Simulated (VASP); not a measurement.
# TePbS in VASP: notebook

Aim: see how the results for TePbS move with the level of theory and the settings. Levels: PBE, r2SCAN. Tasks: single point, relaxation of cell and atoms.

All numbers are computed with VASP 6.6.1; they aren't measurements. Logs are shortened: lines on timing, memory, paths and dates and some standing lists are left out, and cuts for length are marked.

**1. The cell of the first run**

The cell holds a slab with vacuum, 3 atoms: a = 3.835 Å, b = 3.835 Å, c = 30.353 Å, α = 90.00°, β = 90.00°, γ = 120.00°.

**2. Single point, PBE**

File INCAR:

```
  ALGO = Normal
  DIPOL = 0.5 0.5 0.297
  EDIFF = 1E-6
  ENCUT = 520
  GGA = PE
  IDIPOL = 3
  ISIF = 2
  ISMEAR = -1
  LASPH = True
  LCHARG = False
  LDIPOL = True
  LREAL = False
  LWAVE = False
  NBANDS = 20
  NELM = 100
  PREC = Accurate
  SIGMA = 0.02
```

File KPOINTS:

```
k-points
0
Gamma
  6 6 1
```

File POSCAR:

```
TePbS
1.0
    3.8346771509      0.0000000000      0.0000000000
   -1.9173385754      3.3209278280      0.0000000000
    0.0000000000      0.0000000000     30.3527305048
Pb S Te
1 1 1
Direct
    0.0000000000      0.0000000000      0.3073176970
    0.3333333333      0.6666666667      0.3576217398
    0.6666666667      0.3333333333      0.2246016210
```

Potentials or basis: VASP PAW PBE potentials, release 64 (Pb_d, S, Te).

The run is started by

```bash
> cat potpaw_PBE.64/Pb_d/POTCAR potpaw_PBE.64/S/POTCAR potpaw_PBE.64/Te/POTCAR > POTCAR
> mpirun -np 1 vasp_std > vasp.out
```

OUTCAR:

```text
EDIFF = 1E-6
   ENCUT = 520
   GGA = PE
   ISIF = 2
   ISMEAR = -1
   LASPH = True
   LREAL = False
   NELM = 100
   PREC = Accurate

 ion  position               nearest neighbor table
   1  0.000  0.000  0.307-   2 2.69   2 2.69   2 2.69   3 3.35   3 3.35   3 3.35
   2  0.333  0.667  0.358-   1 2.69   1 2.69   1 2.69
   3  0.667  0.333  0.225-   1 3.35   1 3.35   1 3.35

  LATTYP: Found a hexagonal cell.
 ALAT       =     3.8346771509
 C/A-ratio  =     7.9153288035

  Lattice vectors:

 A1 = (   3.8346771509,   0.0000000000,   0.0000000000)
 A2 = (  -1.9173385754,   3.3209278280,   0.0000000000)
 A3 = (   0.0000000000,   0.0000000000,  30.3527305048)

Analysis of symmetry for initial positions (statically):
=====================================================================
 Subroutine PRICEL returns:
 Original cell was already a primitive cell.

 Routine SETGRP: Setting up the symmetry group for a
 hexagonal supercell.

 Subroutine GETGRP returns: Found  6 space group operations
 (whereof  6 operations were pure point group operations)
 out of a pool of 24 trial point group operations.

The static configuration has the point symmetry C_3v.

Analysis of symmetry for dynamics (positions and initial velocities):
=====================================================================
 Subroutine PRICEL returns:
 Original cell was already a primitive cell.

 Routine SETGRP: Setting up the symmetry group for a
 hexagonal supercell.

 Subroutine GETGRP returns: Found  6 space group operations
 (whereof  6 operations were pure point group operations)
 out of a pool of 24 trial point group operations.

The dynamic configuration has the point symmetry C_3v.

 Subroutine INISYM returns: Found  6 space group operations
 (whereof  6 operations are pure point group operations),
 and found     1 'primitive' translations

----------------------------------------------------------------------------------------

                                     Primitive cell

  volume of cell :     386.5325

  direct lattice vectors                    reciprocal lattice vectors
     3.834677151  0.000000000  0.000000000     0.260778147  0.150560333  0.000000000
    -1.917338575  3.320927828  0.000000000     0.000000000  0.301120666  0.000000000
     0.000000000  0.000000000 30.352730505     0.000000000  0.000000000  0.032945965

  length of vectors
     3.834677151  3.834677151 30.352730505     0.301120666  0.301120666  0.032945965

  position of ions in fractional coordinates (direct lattice)
     0.000000000  0.000000000  0.307317697
     0.333333333  0.666666667  0.357621740
     0.666666667  0.333333333  0.224601621

  ion indices of the primitive-cell ions
   primitive index   ion index
                 1           1
                 2           2
                 3           3

----------------------------------------------------------------------------------------

 KPOINTS: k-points

Automatic generation of k-mesh.
 Grid dimensions read from file:
 generate k-points for:    6    6    1

 Generating k-lattice:

  Cartesian coordinates                     Fractional coordinates (reciprocal lattice)
     0.043463024  0.025093389  0.000000000     0.166666667  0.000000000  0.000000000
     0.000000000  0.050186778  0.000000000     0.000000000  0.166666667  0.000000000
     0.000000000  0.000000000  0.032945965     0.000000000  0.000000000  1.000000000

  Length of vectors
     0.050186778  0.050186778  0.032945965

  Shift w.r.t. Gamma in fractional coordinates (k-lattice)
     0.000000000  0.000000000  0.000000000

 Subroutine IBZKPT returns following result:
 ===========================================

 Found      7 irreducible k-points:

 Following reciprocal coordinates:
            Coordinates               Weight
  0.000000  0.000000  0.000000      1.000000
  0.166667 -0.000000  0.000000      6.000000
  0.333333 -0.000000  0.000000      6.000000
  0.500000 -0.000000  0.000000      3.000000
  0.166667  0.166667  0.000000      6.000000
  0.333333  0.166667  0.000000     12.000000
  0.333333  0.333333  0.000000      2.000000
   k-points           NKPTS =      7   k-points in BZ     NKDIM =      7   number of bands    NBANDS=     20
   number of dos      NEDOS =    301   number of ions     NIONS =      3
   total plane-waves  NPLWV = 216000
   dimension x,y,z NGX =    30 NGY =   30 NGZ =  240
   dimension x,y,z NGXF=    60 NGYF=   60 NGZF=  480
   ions per type =               1   1   1
   NGX,Y,Z   is equivalent  to a cutoff of  13.01, 13.01, 13.15 a.u.
   NGXF,Y,Z  is equivalent  to a cutoff of  26.01, 26.01, 26.29 a.u.
 SYSTEM =  unknown system
   PREC   = accura    normal or accurate (medium, high low for compatibility)
   ISTART =      0    job   : 0-new  1-cont  2-samecut
   ICHARG =      2    charge: 1-file 2-atom 10-const
   ISPIN  =      1    spin polarized calculation?
   LNONCOLLINEAR =      F non collinear calculations
   LSORBIT =      F    spin-orbit coupling
   LASPH  =      T    aspherical Exc in radial PAW
   ENCUT  =  520.0 eV  38.22 Ry    6.18 a.u.   7.13  7.13 56.44*2*pi/ulx,y,z
   NELM   =    100;   NELMIN=  2; NELMDL= -5     # of ELM steps
   EDIFF  = 0.1E-05   stopping-criterion for ELM
   LREAL  =      F    real-space projection
   EDIFFG = 0.1E-04   stopping-criterion for IOM
   NSW    =      0    number of steps for IOM
   IBRION =     -1    ionic relax: 0-MD 1-quasi-New 2-CG
   NFREE  =      0    steps in history (QN), initial steepest desc. (CG)
   ISIF   =      2    stress and relaxation
   ISYM   =      2    0-nonsym 1-usesym 2-fastsym
   POTIM  = 0.5000    time-step for ionic-motion
   TEBEG  =    0.0;   TEEND  =   0.0 temperature during run
   PSTRESS=    0.0 pullay stress
   NELECT =      26.0000    total number of electrons
   NUPDOWN=      -1.0000    fix difference up-down
   EMIN   =  10.00;   EMAX   =-10.00  energy-range for DOS
   EFERMI =   0.00;   METHOD = LEGACY
   ISMEAR =    -1;   SIGMA  =   0.02  broadening in eV -4-tet -1-fermi 0-gaus
   EFERMI_NEDOS =   21; number of points for ismear=-14 and -15
   IALGO  =     38    algorithm
   IMIX   =      4    mixing-type and parameters
     AMIX     =   0.40;   BMIX     =  1.00
     AMIX_MAG =   1.60;   BMIX_MAG =  1.00
  volume/ion in A,a.u.               =     128.84       869.48
  Fermi-wavevector in a.u.,A,eV,Ry     =   0.665790  1.258161  6.031141  0.443276
  Thomas-Fermi vector in A             =   1.739893
   LORBIT       =      0    0 simple, 1 ext, 2 COOP (PROOUT), +10 PAW based schemes
   GGA     = PE    functional components
   LHFCALC =     F    Hartree Fock is set to
   AEXX    =    0.0000 exact exchange contribution
   IVDW    =     0    specifies the selected vdW correction
   LEPSILON=     F    determine dielectric tensor
   LRPA    =     F    only Hartree local field effects (RPA)
 non-spin polarized calculation
  energy-cutoff  :      520.00
  volume of cell :      386.53
 maximum number of plane-waves:     10491
 NGX is ok and might be reduce to    30
   NGX = 15   NGY = 15   NGZ =113

 number of electron      25.9999998 magnetization

 dipolmoment           0.000000      0.000000      0.050508 electrons x Angstroem

 Free energy of the ion-electron system (eV)
  ---------------------------------------------------
  ext. energy  EPLUGINS =         0.00000000
  ---------------------------------------------------
  free energy    TOTEN  =       -10.57550179 eV

  energy without entropy =      -10.56528807  energy(sigma->0) =      -10.57039493

 E-fermi :  -3.3119     XC(G=0):  -2.5280

 val. band max:       -3.3128824416   @ k =   0.3333   0.1667   0.0000
 cond. band min:      -3.2124619277   @ k =   0.5000  -0.0000   0.0000
 fundamental gap:      0.1004205139
 Fermi energy:        -3.3119343094

 k-point     1 :       0.0000    0.0000    0.0000
  band No.  band energies     occupation
      1     -19.6760      2.00000
      2     -19.6760      2.00000
      3     -19.6243      2.00000
      4     -19.5679      2.00000
      5     -19.5679      2.00000
      6     -16.3626      2.00000
[... 12 lines left out ...]
     19       2.3238      0.00000
     20       2.4117      0.00000

 k-point     2 :       0.1667   -0.0000    0.0000
  band No.  band energies     occupation
      1     -19.7077      2.00000
      2     -19.6484      2.00000
      3     -19.6062      2.00000
      4     -19.5880      2.00000
      5     -19.5698      2.00000
      6     -16.0809      2.00000
[... 12 lines left out ...]
     19       2.6613      0.00000
     20       2.8031      0.00000

 k-point     3 :       0.3333   -0.0000    0.0000
  band No.  band energies     occupation
      1     -19.7792      2.00000
      2     -19.6323      2.00000
      3     -19.6098      2.00000
      4     -19.5561      2.00000
      5     -19.5528      2.00000
      6     -15.3835      2.00000
[... 12 lines left out ...]
     19       2.8929      0.00000
     20       3.6800      0.00000

 k-point     4 :       0.5000   -0.0000    0.0000
  band No.  band energies     occupation
      1     -19.8157      2.00000
      2     -19.6466      2.00000
      3     -19.6058      2.00000
      4     -19.5335      2.00000
      5     -19.5312      2.00000
      6     -14.9103      2.00000
[... 12 lines left out ...]
     19       3.9036      0.00000
     20       4.4992      0.00000

 k-point     5 :       0.1667    0.1667    0.0000
  band No.  band energies     occupation
      1     -19.7478      2.00000
      2     -19.6317      2.00000
      3     -19.6136      2.00000
      4     -19.5834      2.00000
      5     -19.5524      2.00000
      6     -15.5839      2.00000
[... 12 lines left out ...]
     19       3.4175      0.00000
     20       3.4753      0.00000

 k-point     6 :       0.3333    0.1667    0.0000
  band No.  band energies     occupation
      1     -19.7893      2.00000
      2     -19.6285      2.00000
      3     -19.6232      2.00000
      4     -19.5621      2.00000
      5     -19.5317      2.00000
      6     -14.9342      2.00000
[... 12 lines left out ...]
     19       3.7755      0.00000
     20       4.5789      0.00000

 k-point     7 :       0.3333    0.3333    0.0000
  band No.  band energies     occupation
      1     -19.7774      2.00000
      2     -19.6482      2.00000
      3     -19.5877      2.00000
      4     -19.5861      2.00000
      5     -19.5386      2.00000
      6     -14.6820      2.00000
[... 12 lines left out ...]
     19       4.7771      0.00000
     20       5.1153      0.00000

------------------------ aborting loop because EDIFF is reached ----------------------------------------

 vacuum level on the upper side and lower side of the slab       (xc-potential included)         0.346        -0.360

  FORCE on cell =-STRESS in cart. coord.  units (eV):
  Direction    XX          YY          ZZ          XY          YZ          ZX
  --------------------------------------------------------------------------------------
  -------------------------------------------------------------------------------------
  Total       -0.0447564     -0.0447564     -0.0397838     -0.0000000      0.0000000     -0.0000000
  in kB       -0.1855153     -0.1855153     -0.1649040     -0.0000000      0.0000000     -0.0000000
  external PRESSURE =      -0.1786449 kB  Pullay stress =       0.0000000 kB

 VOLUME and BASIS-vectors are now :
 -----------------------------------------------------------------------------
  energy-cutoff  :      520.00
  volume of cell :      386.53
      direct lattice vectors                 reciprocal lattice vectors
     3.834677151  0.000000000  0.000000000     0.260778147  0.150560333  0.000000000
    -1.917338575  3.320927828  0.000000000     0.000000000  0.301120666  0.000000000
     0.000000000  0.000000000 30.352730505     0.000000000  0.000000000  0.032945965

 POSITION                                       TOTAL-FORCE (eV/Angst)
 -----------------------------------------------------------------------------------
      0.00000      0.00000      9.32793         0.000000      0.000000      0.000417
     -0.00000      2.21395     10.85480        -0.000000     -0.000000     -0.004605
      1.91734      1.10698      6.81727         0.000000      0.000000      0.004188
 -----------------------------------------------------------------------------------
    total drift:                                0.000000     -0.000000     -0.000239

  FREE ENERGIE OF THE ION-ELECTRON SYSTEM (eV)
  ---------------------------------------------------
  free  energy   TOTEN  =       -10.5755017938 eV

  energy  without entropy=      -10.5652880688  energy(sigma->0) =      -10.57039493

 vacuum level on the upper side and lower side of the slab         2.761         2.044
```

Wall time 57 s (1 thread of AMD EPYC 9R45 (Zen 5), shared host); peak memory 0.5 GiB.

What came out:

* Free energy: -10.5755 eV
* Largest force: 0.005 eV/Å
* Band gap on the k mesh: zero (bands 13 and 14 overlap by 1.68 eV)

Forces in eV/Å, atoms in the order of the input:
```
Pb   0.000  0.000  0.000
S    0.000  0.000 -0.005
Te   0.000  0.000  0.004
```

Levels at points of the mesh, in eV from the Fermi level:
| k point | band 9 | band 10 | band 11 | band 12 | band 13 | band 14 | band 15 | band 16 | band 17 | band 18 |
| --- | --- | --- | --- | --- | --- | --- | --- | --- | --- | --- |
| (0.00, 0.00, 0.00) | -2.07 | -0.84 | -0.84 | 0.15 | 1.24 | 1.24 | 3.41 | 4.95 | 4.95 | 5.07 |
| (0.50, 0.00, 0.00) | -3.94 | -2.65 | -1.85 | -1.58 | -0.38 | 0.10 | 3.00 | 3.83 | 4.91 | 5.25 |

Caveat: spin-orbit coupling is left out, which moves the levels of the heavy elements.

**3. Relaxation of cell and atoms, PBE**

This run uses another cell than the first one.

File INCAR:

```
SYSTEM = TePbS
ALGO = Normal
DIPOL = 0.5 0.5 0.500
EDIFF = 1E-7
EDIFFG = -0.005
ENCUT = 600
GGA = PE
IBRION = 2
IDIPOL = 3
ISIF = 3
ISMEAR = -1
LASPH = .TRUE.
LCHARG = .FALSE.
LDIPOL = .TRUE.
LREAL = .FALSE.
LWAVE = .FALSE.
NELM = 60
NSW = 80
PREC = Accurate
SIGMA = 0.02
```

File KPOINTS:

```
k-points
0
G
  6 6 1
  0 0 0
```

File POSCAR:

```
TePbS
1.0
    4.0315759600      0.0000000000      0.0000000000
   -2.0157879800      3.4914471986      0.0000000000
    0.0000000000      0.0000000000     18.0000000000
Pb S Te
1 1 1
Direct
    0.0000000000      0.0000000000      0.5000000000
    0.3333333333      0.6666666667      0.5910101459
    0.6666666667      0.3333333333      0.4089898541
```

Potentials or basis: VASP PAW PBE potentials, release 64 (Pb_d, S, Te).

The run is started by

```bash
> cat potpaw_PBE.64/Pb_d/POTCAR potpaw_PBE.64/S/POTCAR potpaw_PBE.64/Te/POTCAR > POTCAR
> mpirun -np 1 vasp_std > vasp.out
```

Run time: 7.7 min. Hardware: 1 thread of AMD EPYC 9R45 (Zen 5), shared host; peak memory 0.42 GiB.

Results (log left out):

* Free energy: -10.5743 eV
* Relaxed cell: a = 3.833 Å, b = 3.833 Å, c = 20.656 Å, α = 90.00°, β = 90.00°, γ = 120.00°
* Space group after relaxing (to 0.1 Å): P3m1 (No. 156)
* Energy gained by relaxing: 186.9 meV/atom
* Ionic steps: 16
* Largest force after relaxing: 0.004 eV/Å
* Band gap on the k mesh: zero (bands 13 and 14 overlap by 1.68 eV)

Forces on the atoms (eV/Å):
```
Pb   0.000  0.000  0.001
S    0.000  0.000  0.003
Te   0.000  0.000 -0.004
```

The path:
| step | energy change (eV) | largest force (eV/Å) | pressure (GPa) | volume (Å³) |
| --- | --- | --- | --- | --- |
| 1 | 0.0000 | 2.7377 | 1.38 | 253.37 |
| 2 | -0.3511 | 0.7055 | -0.83 | 280.89 |
| 3 | -0.3513 | 0.7162 | -0.80 | 279.97 |
| 4 | -0.4708 | 0.3843 | -0.17 | 267.07 |
| 5 | -0.4891 | 0.3472 | 0.22 | 260.80 |
| 6 | -0.5092 | 0.2874 | 0.11 | 261.75 |
| 7 | -0.5215 | 0.2850 | 0.09 | 262.34 |
| 8 | -0.5453 | 0.2081 | 0.03 | 263.32 |
| 9 | -0.5541 | 0.1919 | -0.03 | 264.56 |
| 10 | -0.5573 | 0.1336 | 0.00 | 264.10 |
| 11 | -0.5594 | 0.1225 | -0.01 | 264.28 |
| 12 | -0.5595 | 0.1328 | -0.02 | 264.32 |
| 13 | -0.5606 | 0.0484 | -0.05 | 263.56 |
| 14 | -0.5607 | 0.0178 | -0.05 | 263.72 |
| 15 | -0.5606 | 0.0297 | 0.06 | 261.75 |
| 16 | -0.5608 | 0.0039 | 0.00 | 262.85 |

Final structure:
```yaml
crystal:
  lattice:
    - [3.83321, 0.00000, 0.00000]
    - [-1.91660, 3.31966, 0.00000]
    - [0.00000, 0.00000, 20.65645]
  atoms:
    - { symbol: Pb, position: [0.00000, 0.00000, 0.51583] }
    - { symbol: S, position: [0.33333, 0.66667, 0.58974] }
    - { symbol: Te, position: [0.66667, 0.33333, 0.39443] }
```

Levels at points of the mesh, in eV from the Fermi level:
```
           k point  band 9  band 10  band 11  band 12  band 13  band 14  band 15  band 16  band 17
(0.00, 0.00, 0.00)   -2.08    -0.84    -0.84     0.15     1.24     1.24     3.41     4.96     4.96
(0.50, 0.00, 0.00)   -3.95    -2.66    -1.85    -1.58    -0.38     0.10     3.00     3.83     4.91
```

Caveat: the relaxation moved the vacuum too, so the length across it says nothing of the material; spin-orbit coupling is left out, which moves the levels of the heavy elements.

(Part 1 of 2 ends here.)

The gap in the log of VASP goes by the Fermi energy; the results here count the filled bands.

Checking the settings:

A setting needs another look in one of the VASP runs behind these results (TePbS, PBE, 6×6×1 mesh). ISIF = 3 relaxes the whole cell, including the vector across the vacuum. That length has no physical value to relax to, so the relaxed volume means nothing, and if the vacuum shrinks the periodic images begin to interact. Only the in-plane vectors should relax.

The run was repeated with this line in the INCAR, all else as before:

```
LATTICE_CONSTRAINTS = .TRUE. .TRUE. .FALSE.
```

|  | first run | second run |
| --- | --- | --- |
| length of the vector across the vacuum (Å) | 20.656 | 18.000 |
| relaxed length of the first cell vector (Å) | 3.833 | 3.834 |
| relaxed length of the second cell vector (Å) | 3.833 | 3.834 |

The first run's third vector and volume are artefacts of the relaxation. The in-plane vectors agree to 0.002 Å, so those stand.

Both runs used VASP 6.6.1, the later one in a build with local bug fixes that don't change this comparison. The second took 14 min on one core of an Intel Xeon 6975P-C, on a shared host.
